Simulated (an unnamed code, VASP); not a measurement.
# AlAs: VASP beside the unnamed code, part 3 of 3

Aim: how closely do two programs agree when they are given the same cell, functional and k mesh? The cell is taken from a series of runs on this material, whose earlier steps may have relaxed, scaled, displaced or heated it; both programs get it as it stands.

VASP 6.6.1 and the unnamed code.

So far: Set-up; the unnamed code: zone-centre phonons, PBEsol; VASP: zone-centre phonons, PBEsol.

## (3) VASP: zone-centre phonons, PBEsol (continued)

Level of this step: PBEsol; plane waves and PAW (Al, As) (VASP).

Numbers of over 12 decimals in the logs are rounded to 6 here.

Parts of OUTCAR (step 3):

```text
ion  position               nearest neighbor table
   1  0.000  0.000  0.000-   2 2.46   2 2.46   2 2.46   2 2.46
   2  0.250  0.250  0.250-   1 2.46   1 2.46   1 2.46   1 2.46

  LATTYP: Found a face centered cubic cell.
 ALAT       =     5.6741127382

 Subroutine GETGRP returns: Found 24 space group operations
 (whereof 24 operations were pure point group operations)

The static configuration has the point symmetry T_d .

 Found     29 irreducible k-points:

   k-points           NKPTS =     29   k-points in BZ     NKDIM =     29   number of bands    NBANDS=     10

   dimension x,y,z NGX =    30 NGY =   30 NGZ =   30
   dimension x,y,z NGXF=    60 NGYF=   60 NGZF=   60

   ENCUT  =  500.0 eV  36.75 Ry    6.06 a.u.   7.32  7.32  7.32*2*pi/ulx,y,z

   NELECT =       8.0000    total number of electrons

 k-points in reciprocal lattice and weights: Automatic mesh
   0.00000000  0.00000000  0.00000000       0.002
   0.12500000  0.00000000  0.00000000       0.016
   0.25000000  0.00000000  0.00000000       0.016
   0.37500000  0.00000000  0.00000000       0.016
   0.50000000  0.00000000  0.00000000       0.008
   0.12500000  0.12500000  0.00000000       0.012
   0.25000000  0.12500000  0.00000000       0.047
   0.37500000  0.12500000  0.00000000       0.047
   0.50000000  0.12500000  0.00000000       0.047
[...]
-0.37500000  0.50000000  0.12500000       0.023
  -0.25000000  0.50000000  0.25000000       0.012

 average (electrostatic) potential at core
       1 -76.0122       2 -49.4782

  Total        0.0839690      0.0839690      0.0839690      0.0000000      0.0000000      0.0000000
  in kB        2.9457482      2.9457482      2.9457482      0.0000000      0.0000000      0.0000000
  external PRESSURE =       2.9457482 kB  Pullay stress =       0.0000000 kB

  energy-cutoff  :      500.00
  volume of cell :       45.67
      direct lattice vectors                 reciprocal lattice vectors
     0.000000000  2.837056369  2.837056369    -0.176239008  0.176239008  0.176239008
     2.837056369  0.000000000  2.837056369     0.176239008 -0.176239008  0.176239008
     2.837056369  2.837056369  0.000000000     0.176239008  0.176239008 -0.176239008

 POSITION                                       TOTAL-FORCE (eV/Angst)
 -----------------------------------------------------------------------------------
      0.00000      0.00000      0.00000         0.000000      0.000000      0.000000
      1.41853      1.41853      1.41853        -0.000000     -0.000000     -0.000000
 -----------------------------------------------------------------------------------
    total drift:                               -0.000000     -0.000000     -0.000000

 MACROSCOPIC STATIC DIELECTRIC TENSOR (including local field effects in DFT)
 ------------------------------------------------------
          10.075687     0.000000    -0.000000
           0.000000    10.075687    -0.000000
          -0.000000    -0.000000    10.075687
 ------------------------------------------------------

 PIEZOELECTRIC TENSOR (including local field effects)  for field in x, y, z        (C/m^2)
          XX          YY          ZZ          XY          YZ          ZX
  --------------------------------------------------------------------------------
  x     0.00000     0.00000     0.00000     0.00000    -0.67074    -0.00000
  y    -0.00000     0.00000    -0.00000    -0.00000     0.00000    -0.67074
  z     0.00000     0.00000     0.00000    -0.67074    -0.00000     0.00000

 BORN EFFECTIVE CHARGES (including local field effects) (in |e|, cummulative output)
 ---------------------------------------------------------------------------------
 ion    1
    1     2.16462     0.00000     0.00000
    2     0.00000     2.16462     0.00000
    3     0.00000     0.00000     2.16462
 ion    2
    1    -2.16462     0.00000     0.00000
    2     0.00000    -2.16462     0.00000
    3     0.00000     0.00000    -2.16462

 Eigenvectors and eigenvalues of the dynamical matrix
 ----------------------------------------------------

   1 f  =   10.643153 THz    66.872906 2PiTHz  355.017386 cm-1    44.016526 meV
             X         Y         Z           dx          dy          dz
      0.000000  0.000000  0.000000    -0.857462    0.000000    0.000000
      1.418528  1.418528  1.418528     0.514548    0.000000    0.000000

   2 f  =   10.643153 THz    66.872906 2PiTHz  355.017386 cm-1    44.016526 meV
             X         Y         Z           dx          dy          dz
      0.000000  0.000000  0.000000     0.000000   -0.857462    0.000000
      1.418528  1.418528  1.418528     0.000000    0.514548    0.000000

   3 f  =   10.643153 THz    66.872906 2PiTHz  355.017386 cm-1    44.016526 meV
             X         Y         Z           dx          dy          dz
      0.000000  0.000000  0.000000     0.000000    0.000000    0.857462
      1.418528  1.418528  1.418528     0.000000    0.000000   -0.514548

   4 f/i=    0.000145 THz     0.000909 2PiTHz    0.004824 cm-1     0.000598 meV
             X         Y         Z           dx          dy          dz
      0.000000  0.000000  0.000000     0.000000    0.514548    0.000000
      1.418528  1.418528  1.418528     0.000000    0.857462    0.000000

   5 f/i=    0.000145 THz     0.000909 2PiTHz    0.004824 cm-1     0.000598 meV
             X         Y         Z           dx          dy          dz
      0.000000  0.000000  0.000000    -0.514548    0.000000    0.000000
      1.418528  1.418528  1.418528    -0.857462    0.000000    0.000000

   6 f/i=    0.000145 THz     0.000909 2PiTHz    0.004824 cm-1     0.000598 meV
             X         Y         Z           dx          dy          dz
      0.000000  0.000000  0.000000     0.000000    0.000000   -0.514548
      1.418528  1.418528  1.418528     0.000000    0.000000   -0.857462

 MACROSCOPIC STATIC DIELECTRIC TENSOR IONIC CONTRIBUTION
 ------------------------------------------------------
           2.019220     0.000000    -0.000000
           0.000000     2.019220    -0.000000
          -0.000000    -0.000000     2.019220
 ------------------------------------------------------

 ELASTIC MODULI CONTR FROM IONIC RELAXATION (kBar)
 Direction    XX          YY          ZZ          XY          YZ          ZX
 --------------------------------------------------------------------------------
 XX          -0.0000     -0.0000     -0.0000      0.0000      0.0000      0.0000
 YY          -0.0000     -0.0000     -0.0000      0.0000      0.0000     -0.0000
 ZZ          -0.0000     -0.0000     -0.0000      0.0000      0.0000      0.0000
 XY           0.0000      0.0000      0.0000   -232.1827      0.0000      0.0000
 YZ           0.0000      0.0000      0.0000      0.0000   -232.1827     -0.0000
 ZX           0.0000     -0.0000      0.0000      0.0000     -0.0000   -232.1827
 --------------------------------------------------------------------------------

 PIEZOELECTRIC TENSOR IONIC CONTR  for field in x, y, z        (C/m^2)
          XX          YY          ZZ          XY          YZ          ZX
  --------------------------------------------------------------------------------
  x    -0.00000    -0.00000    -0.00000    -0.00000     0.64429     0.00000
  y    -0.00000     0.00000    -0.00000    -0.00000     0.00000     0.64429
  z    -0.00000    -0.00000    -0.00000     0.64429    -0.00000    -0.00000
```

The dielectric response converges more slowly with the mesh than energies do, so tensor and charges may still move on a finer one.

## (4) Side by side

Known differences besides the potentials themselves: fixed occupations in the unnamed code, narrow Gaussian smearing in VASP; VASP's run holds the zone centre alone; VASP's response is taken on the typed mesh, the unnamed code refines its own for the field response alone; the data sets hold 18 valence electrons in the unnamed code (on norm-conserving files, of PseudoDojo where its log says so) and 8 in VASP; the cutoff is 1034.03 eV in the unnamed code and 500 eV in VASP; the unnamed code's log warns that its cutoff lies below the recommended one. Total energies have different zeros and are not compared.

Compared:

```
                                     quantity  unnamed  VASP  difference
                                        ε∞ xx    9.48  10.08     -5.95 %
                                        ε∞ yy    9.48  10.08     -5.95 %
                                        ε∞ zz    9.48  10.08     -5.95 %
Born charge of Al1 (mean of the diagonal) (e)    2.13   2.16       -0.04
Born charge of As2 (mean of the diagonal) (e)   -2.13  -2.16       +0.04
                   optical mode 1 to 3 (cm⁻¹)   353.9  355.0     -0.31 %
```

Modes are paired by rising frequency, not by their patterns, so a pair may set unlike modes beside each other; they are those without the splitting of longitudinal modes.

## (5) Results

```json
{
 "difference in ε∞ xx (zone-centre phonons, PBEsol)": "-5.9 %"
}
```

**Reading.** The difference in ε∞ xx is -5.9 % (zone-centre phonons, PBEsol), beyond the 5 % picked in this series as the mark of a large difference. The data sets hold unlike numbers of valence electrons (18 in the unnamed code and 8 in VASP), so part of the differences may come from the potentials. What causes the difference of the zone-centre phonons, PBEsol pair stays open here; the unnamed code's own log doubts the convergence of this run. Such differences can come from data sets, numerical settings and the points named under the comparisons, not from the functional's error against experiment.

Measured cost of the runs behind these results (PBEsol, AlAs, 2 atoms, k-mesh 8×8×8), on shared hosts:

| program | run | cutoff | q-mesh | hardware | wall time |
| --- | --- | --- | --- | --- | --- |
| VASP | DFPT phonons and dielectric response | 500 eV | – | 2 MPI ranks of Intel Xeon Platinum 8488C (Sapphire Rapids) | not given |
| unnamed code | DFPT phonons | 1034 eV | 2×2×2 | 8 threads of Arm Neoverse V2 | 35 s |

## Rerun: too coarse a k mesh for the dielectric tensor

The dielectric tensor of VASP's phonon run of AlAs at PBEsol comes from a 8×8×8 mesh. It converges far more slowly with the k mesh than the energy does, because the transitions with the least energy weigh most and often lie in a small part of the zone. VASP doesn't warn of that, so only denser meshes can show it.

The rerun has a denser mesh (without the modes, to save time). Changes to INCAR:

```diff
-IBRION = 8
-KPAR = 2
+KPAR = 8
```

KPOINTS:

```
Automatic mesh
0
Gamma
16 16 16
0 0 0
```

KPAR shares the k points among the ranks. Before and after:

| run | k mesh | ε∞ xx | Born charge xx of the first Al (e) | Born charge xx of the first As (e) |
| --- | --- | --- | --- | --- |
| first run | 8×8×8 | 10.076 | 2.165 | -2.165 |
| the same again | 8×8×8 | 10.076 | 2.165 | -2.165 |
| test | 12×12×12 | 9.571 | 2.138 | -2.138 |
| rerun | 16×16×16 | 9.520 | 2.136 | -2.136 |

The last two rows agree within 0.051 in ε∞ and 0.002 e, so these results are converged in this setting to about that. The first run was on 2 MPI ranks of Intel Xeon Platinum 8488C (Sapphire Rapids), shared host. The new runs used another build of VASP 6.6.1, on 8 MPI ranks of AMD EPYC (Zen 3) in a virtual machine, shared host.

ε∞ xx goes from 10.076 to 9.520 (-5.5 %). The new values replace the first ones. The other numbers above are still those of the first settings.

Beside the unnamed code, whose run is unchanged and keeps its own mesh (differences are the unnamed code less VASP):

| quantity | unnamed code | VASP, first | VASP, rerun | difference, first | difference, rerun |
| --- | --- | --- | --- | --- | --- |
| ε∞ xx | 9.477 | 10.076 | 9.520 | -0.599 | -0.043 |
| mean Born charge of the first Al (e) | 2.127 | 2.165 | 2.136 | -0.038 | -0.009 |
| mean Born charge of the first As (e) | -2.127 | -2.165 | -2.136 | +0.038 | +0.009 |

The rerun lies closer to the unnamed code in every row, so VASP's set-up was at least part of the first difference there.

[Lines on the potential files, build, host, timing and source positions are cut from VASP's logs without a mark.]

[Logs are printed without paths, hosts, clocks, repeated set-up lines and the standing remarks that a program may print on its own settings, such as how far it seeks lower states.]

[Hosts, paths, dates, database ids (printed as entryN), source tags and the programs' standing remarks are cut or masked in the printed files.]

[VASP runs that did not converge can be left out without a line of their own.]
